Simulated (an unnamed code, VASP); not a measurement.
## Al2BP3 in VASP and in the unnamed code

```
Al B P
1.0
     3.11517    0.00000    0.00000
     0.00000    3.11517    0.00000
     0.00000    0.00000    9.54810
Al B P
2 1 3
Cartesian
  0.0000 0.0000 3.2395
  0.0000 0.0000 6.3086
  0.0000 0.0000 0.0000
  1.5576 1.5576 1.7352
  1.5576 1.5576 4.7740
  1.5576 1.5576 7.8129
```

Change from the starting cell: species swapped into the Mg3HgAu2 type (P4/mmm, No. 123).

Alike in both runs: task relaxation of cell and atoms; functional PBE; k mesh 6 × 6 × 2; occupations gaussian, width 0.1 eV; no spin polarisation.

|  | VASP | unnamed code |
| --- | --- | --- |
| version | VASP 6.6.1 | unnamed code |
| potentials or method | VASP PAW PBE potentials, release 64 (Al, B, P), cutoff 600 eV | scalar-relativistic, plane waves, PAW |
| valence electrons in the cell | 24 | 24 |

The unnamed code gave:

```
gap on the k mesh at the Fermi level, each at its own relaxed structure (eV) : none
relaxed volume (Å³/atom)                                                     : 13.29
relaxed cell length with the largest relative difference (Å)                 : 8.783
```

Task: Which values does VASP return?

Result: gap on the k mesh at the Fermi level, each at its own relaxed structure (eV): none; relaxed volume (Å³/atom): 13.27; relaxed cell length with the largest relative difference (Å): 8.779.

A gap of «none» marks a metal or a gap that the smearing closes.

Noted on VASP's run: too few bands were computed for a metal, which may touch its energy and stress.

How long it took:

|  | VASP | unnamed code |
| --- | --- | --- |
| wall time | not given | 58 s |
| run on | 1 core | 1 thread |
| processor | Intel Xeon Platinum 8559C (Emerald Rapids) | Intel Xeon at 2.5 GHz (Skylake/Cascade Lake) |
| launch command | `mpirun -np 1 vasp_std > vasp.out` | `dft run input.yaml --threads 1 --pin off --max-ram 2560MiB --backend cpu --events-out ev --progress --plain --runs-dir out` |

Each run was timed once on a host shared with other jobs, which can slow it. The unnamed code's time covers its whole relaxation, of 9 steps. The unnamed code was a development build.

A closer look at the VASP input:

The output of the VASP run above holds a warning:

```
Your highest band is occupied at some k-points! Unless you are
performing a calculation for an insulator or semiconductor, without
unoccupied bands, you have included TOO FEW BANDS!! Please increase
the parameter NBANDS in file INCAR to ensure that the highest band
is unoccupied at all k-points. It is always recommended to include
a few unoccupied bands to accelerate the convergence of
molecular-dynamics runs (even for insulators or semiconductors),
since the presence of unoccupied bands improves wavefunction
prediction and helps to suppress 'band-crossings'.
```

With 16 bands the highest one wasn't always empty. A run without an empty band can't tell whether further states should be occupied, and if they should, its results are off.

The run was repeated with this line in the INCAR, all else as before:

```
NBANDS = 23
```

The warning no longer appears.

|  | first run | second run |
| --- | --- | --- |
| relaxed volume per atom (Å³) | 13.27 | 13.27 |
| relaxed length of the third cell vector (Å) | 8.779 | 8.779 |

Here the values hardly move, which could only be known by checking.

Both runs used VASP 6.6.1, the later one in a build with local bug fixes.
